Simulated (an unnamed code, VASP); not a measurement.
# CuCl (Nantokite) in two plane-wave programs, part 2 of 2

Aim: how closely do two programs agree when they are given the same cell, functional and k mesh? The cell is taken from a series of runs on this material, whose earlier steps may have relaxed, scaled, displaced or heated it; both programs get it as it stands.

VASP 6.6.1 and the unnamed code.

So far: The structure; the unnamed code: relaxation of cell and atoms, LDA; VASP: relaxation of cell and atoms, LDA; Differences.

In doubt: a PseudoDojo file used here is known to give poor structures and forces (step 6), which bears on pressures, cells, forces and phonons.

## (5) VASP: zone-centre phonons, LDA

Level of this step: LDA, no spin polarisation; plane waves and PAW (Cu, Cl) (VASP).

Second derivatives magnify differences that forces hide, and they need a tight electronic threshold.

INCAR

```
SYSTEM = CuCl
PREC = Accurate
ENCUT = 600
EDIFF = 1E-08
NELM = 120
ISMEAR = 0
SIGMA = 0.01
LREAL = .FALSE.
ALGO = Normal
GGA = CA
NBANDS = 15
LASPH = .TRUE.
LORBIT = 11
LWAVE = .FALSE.
LCHARG = .FALSE.
ISIF = 2
IBRION = 8
LEPSILON = .TRUE.
GGA_COMPAT = .FALSE.
EFERMI = MIDGAP
KPAR = 2
```

POSCAR

```
CuCl
1.0
    0.0000000000      2.6033851107      2.6033851107
    2.6033851107      0.0000000000      2.6033851107
    2.6033851107      2.6033851107      0.0000000000
Cu Cl
1 1
Direct
    0.0000000000      0.0000000000      0.0000000000
    0.2500000000      0.2500000000      0.2500000000
```

KPOINTS

```
Automatic mesh
0
Gamma
8 8 8
0 0 0
```

The projector-augmented-wave data sets are Cu and Cl (LDA family, release 64).

The run is started by

```bash
> mpirun -np 2 vasp_std
```

Log:

```text
[... set-up lines as in an earlier step ...]
 entering main loop
       N       E                     dE             d eps       ncg     rms          rms(c)
DAV:   1     0.123240324052E+03    0.12324E+03   -0.95080E+03   885   0.173E+03
DAV:   2     0.229520277444E+01   -0.12095E+03   -0.10967E+03   947   0.301E+02
DAV:   3    -0.781341070122E+01   -0.10109E+02   -0.99499E+01  1108   0.903E+01
DAV:   4    -0.808278875582E+01   -0.26938E+00   -0.26910E+00  1032   0.136E+01
[...]
DAV:  13    -0.780437073819E+01    0.42384E-06   -0.14712E-06  1333   0.317E-02    0.207E-03
DAV:  14    -0.780437073611E+01    0.20741E-08   -0.21717E-07  1438   0.714E-03    0.218E-04
DAV:  15    -0.780437073719E+01   -0.10803E-08   -0.75491E-09   638   0.798E-04
   1 F= -.78043707E+01 E0= -.78043707E+01  d E =0.000000E+00
 Linear response reoptimize wavefunctions to high precision
DAV:   1    -0.780437073657E+01    0.61982E-09   -0.39903E-09  1142   0.206E-03
DAV:   2    -0.780437073658E+01   -0.81855E-11   -0.43204E-10   589   0.160E-04
 Linear response G [H, r] |phi>, progress :
  Direction:   1
[...]
RMM:  13    -0.247688620523E+00    0.74327E-08   -0.44474E-11  4908   0.308E-05    0.313E-07
 first order change of Fermi-energy   0.46936E-01
 force on displaced ion       1 direction 1 :  -3.055   0.000   0.000
 Born effective charge ion    1 direction 1 :   1.059   0.000   0.000
 Linear response progress:
  Degree of freedom:   2/  2
       N       E                     dE             d eps       ncg     rms          rms(c)
RMM:   1    -0.183153254985E+00   -0.18315E+00    0.73145E-02  6798   0.396E+00
RMM:   2    -0.182465609555E+00    0.68765E-03   -0.13526E-02  4679   0.133E+00    0.109E-01
RMM:   3    -0.183205078510E+00   -0.73947E-03   -0.25213E-03  4963   0.402E-01    0.493E-02
RMM:   4    -0.183538550806E+00   -0.33347E-03   -0.15413E-04  5074   0.110E-01    0.163E-02
[...]
RMM:  13    -0.183687084479E+00    0.40897E-07   -0.29169E-09  5379   0.461E-05    0.747E-06
RMM:  14    -0.183687099579E+00   -0.15099E-07   -0.20642E-09  5395   0.359E-05    0.137E-06
RMM:  15    -0.183687112933E+00   -0.13354E-07   -0.40855E-09  4991   0.335E-05    0.705E-08
 first order change of Fermi-energy  -0.46754E-01
 force on displaced ion       2 direction 1 :  -3.115   0.000   0.000
 Born effective charge ion    2 direction 1 :  -1.069   0.000   0.000
 Born effective charges drift removed
 Linear response finished
```

From OUTCAR (step 5):

```text
  Total        0.0856036      0.0856036      0.0856036      0.0000000     -0.0000000      0.0000000
  in kB        3.8864881      3.8864881      3.8864881      0.0000000     -0.0000000      0.0000000
  external PRESSURE =       3.8864881 kB  Pullay stress =       0.0000000 kB

 POSITION                                       TOTAL-FORCE (eV/Angst)
 -----------------------------------------------------------------------------------
      0.00000      0.00000      0.00000         0.000000      0.000000      0.000000
      1.30169      1.30169      1.30169        -0.000000     -0.000000     -0.000000
 -----------------------------------------------------------------------------------
    total drift:                               -0.000000     -0.000000     -0.000000

 MACROSCOPIC STATIC DIELECTRIC TENSOR (including local field effects in DFT)
 ------------------------------------------------------
           6.068699     0.000000    -0.000000
           0.000000     6.068699     0.000000
          -0.000000     0.000000     6.068699
 ------------------------------------------------------

 MACROSCOPIC STATIC DIELECTRIC TENSOR IONIC CONTRIBUTION
 ------------------------------------------------------
           1.887315    -0.000000    -0.000000
          -0.000000     1.887315    -0.000000
          -0.000000    -0.000000     1.887315
 ------------------------------------------------------

[... 1 part as in an earlier step ...]

[... 1 further part left out ...]
```

With a direct gap this small, the dielectric response converges slowly with the mesh, so tensor and charges are uncertain; a mesh that holds the point of the least gap tends to give too large a tensor.

## (6) the unnamed code: zone-centre phonons, LDA

The same cell, functional (in two slightly different forms) and mesh now go to the unnamed code.

The cell is taken from a series of runs on this material, whose earlier steps may have relaxed, scaled, displaced or heated it; both programs get it as it stands.

input.yaml

```yaml
crystal:
  lattice:
    - [0.0, 2.6033851107, 2.6033851107]
    - [2.6033851107, 0.0, 2.6033851107]
    - [2.6033851107, 2.6033851107, 0.0]
  atoms:
    - { symbol: Cu, position: [0.0, 0.0, 0.0] }
    - { symbol: Cl, position: [0.25, 0.25, 0.25] }
kpoints:
  mp_grid: { grid: [8, 8, 8] }
hamiltonian:
  xc: lda
  pseudopotentials: { kind: nc, accuracy: standard }
scf:
  occupations: { method: fixed }
output:
  eigenvalues: true
basis:
  ecutwfc: 1142.878
phonons:
  method: dfpt
  dielectric: true
  rigid_motions: translations
```

The run is started by

```bash
> dft run input.yaml --threads 4 --pin off --max-ram 16384MiB --backend cpu --events-out ev --progress --plain --runs-dir out
```

Log:

```text
[...]
Crystal: 2 atoms, lattice volume = 35.289 Å³
Basis set: ecut = 1142.878 eV, 3119 PW (Γ), exchange–correlation on 90×90×90 points (8 copies of the dense FFT grid, shifted against one another)
Bands: 17, of which v1, the nominal top of the filled ones, is band 13 counted from 1 (12 counted from 0)
Symmetry: 24 space group operations
[...]
optical modes at Γ + LO–TO along q̂ = [1.0000, 0.0000, 0.0000]:
      ω (cm⁻¹)  modes    IR ((D/Å)²/amu)
[...]
optical modes at Γ + LO–TO along q̂ = [0.0000, 1.0000, 0.0000]:
      ω (cm⁻¹)  modes    IR ((D/Å)²/amu)
        191.30      2             2.0849
        218.37      1             1.0425
  optical modes at Γ + LO–TO along q̂ = [0.0000, 0.0000, 1.0000]:
      ω (cm⁻¹)  modes    IR ((D/Å)²/amu)
        191.30      2             2.0849
        218.37      1             1.0425
[key lines of the parts left out:]
SCF converged after 11 iterations
Free energy (F): -5602.560847 eV
Fermi energy:    8.822509 eV
```

Wall time 42 s (4 threads of Arm Neoverse V1, shared host); peak memory 1 GiB.

## (7) Differences

What differs besides the data sets and the points named for the pairs above, as far as they apply: fixed occupations in the unnamed code, narrow Gaussian smearing in VASP; VASP's response is taken on the typed mesh, the unnamed code refines its own for the field response alone; the data sets hold 26 valence electrons in the unnamed code (on norm-conserving files, of PseudoDojo where its log says so) and 18 in VASP. Total energies have different zeros and are not compared.

Compared:

```
                                     quantity  unnamed  VASP  difference
                                        ε∞ xx    5.68   6.07     -6.39 %
                                        ε∞ yy    5.68   6.07     -6.39 %
                                        ε∞ zz    5.68   6.07     -6.39 %
Born charge of Cu1 (mean of the diagonal) (e)    1.01   1.07       -0.05
Born charge of Cl2 (mean of the diagonal) (e)   -1.01  -1.07       +0.05
                   optical mode 1 to 3 (cm⁻¹)   191.3  192.3     -0.50 %
```

Modes are paired by rising frequency, not by their patterns, so a pair may set unlike modes beside each other; they are those without the splitting of longitudinal modes.

## (8) Summary of results

```json
{
  "difference in volume (relaxation of cell and atoms, LDA)": "-0.52 %",
  "difference in ε∞ xx (zone-centre phonons, LDA)": "-6.4 %"
}
```

What this shows: The difference in ε∞ xx is -6.4 % (zone-centre phonons, LDA), beyond the 5 % picked in this series as the mark of a large difference. The data sets hold unlike numbers of valence electrons (26 in the unnamed code and 18 in VASP), so part of the differences may come from the potentials. What causes the difference of the zone-centre phonons, LDA pair stays open here; the unnamed code's own log doubts the convergence of this run. How closely two codes agree says nothing of how well the functional describes the real material.

## Rerun: too coarse a k mesh for the dielectric tensor

The dielectric tensor of VASP's phonon run in step 5 comes from a 8×8×8 mesh. It converges far more slowly with the k mesh than the energy does, because the transitions with the least energy weigh most and often lie in a small part of the zone. VASP doesn't warn of that, so only denser meshes can show it.

The rerun has a denser mesh (without the modes, to save time). Changes to INCAR:

```diff
-IBRION = 8
-KPAR = 2
+KPAR = 8
```

KPOINTS:

```
Automatic mesh
0
Gamma
24 24 24
0 0 0
```

KPAR shares the k points among the ranks. The runs of the test:

| run | k mesh | ε∞ xx | Born charge xx of the first Cu (e) | Born charge xx of the first Cl (e) |
| --- | --- | --- | --- | --- |
| first run | 8×8×8 | 6.069 | 1.066 | -1.066 |
| the same again | 8×8×8 | 6.069 | 1.066 | -1.066 |
| test | 12×12×12 | 5.584 | 1.020 | -1.020 |
| test | 16×16×16 | 5.507 | 1.014 | -1.014 |
| rerun | 24×24×24 | 5.487 | 1.013 | -1.013 |

The last step of the series changes these results by at most 0.020 in ε∞ and 0.002 e, which is about how well the rerun is converged in this setting. The first run was on 2 MPI ranks of Intel Xeon 6975P-C (Granite Rapids), shared host. The new runs used another build of VASP 6.6.1, on 8 MPI ranks of AMD EPYC (Zen 4) in a virtual machine, shared host.

ε∞ xx goes from 6.069 to 5.487 (-9.6 %), the Born charge xx of the first Cu goes from 1.066 to 1.013 e (-4.9 %) and the Born charge xx of the first Cl goes from -1.066 to -1.013 e (-4.9 %). These values supersede the first ones. Other numbers and conclusions that rest on the first run may be off too.

Beside the unnamed code, whose run is unchanged and keeps its own mesh (differences are the unnamed code less VASP):

| quantity | unnamed code | VASP, first | VASP, rerun | difference, first | difference, rerun |
| --- | --- | --- | --- | --- | --- |
| ε∞ xx | 5.681 | 6.069 | 5.487 | -0.388 | +0.193 |
| mean Born charge of the first Cu (e) | 1.014 | 1.066 | 1.013 | -0.052 | +0.001 |
| mean Born charge of the first Cl (e) | -1.014 | -1.066 | -1.013 | +0.052 | -0.001 |

The rerun lies closer to the unnamed code in every row.

[Lines on the potential files, build, host, timing and source positions are cut from VASP's logs without a mark.]

[Logs are printed without paths, hosts, clocks, repeated set-up lines and the standing remarks that a program may print on its own settings, such as how far it seeks lower states.]

[Hosts, paths, dates, database ids (printed as entryN), source tags and the programs' standing remarks are cut or masked in the printed files.]

[VASP runs that did not converge can be left out without a line of their own.]
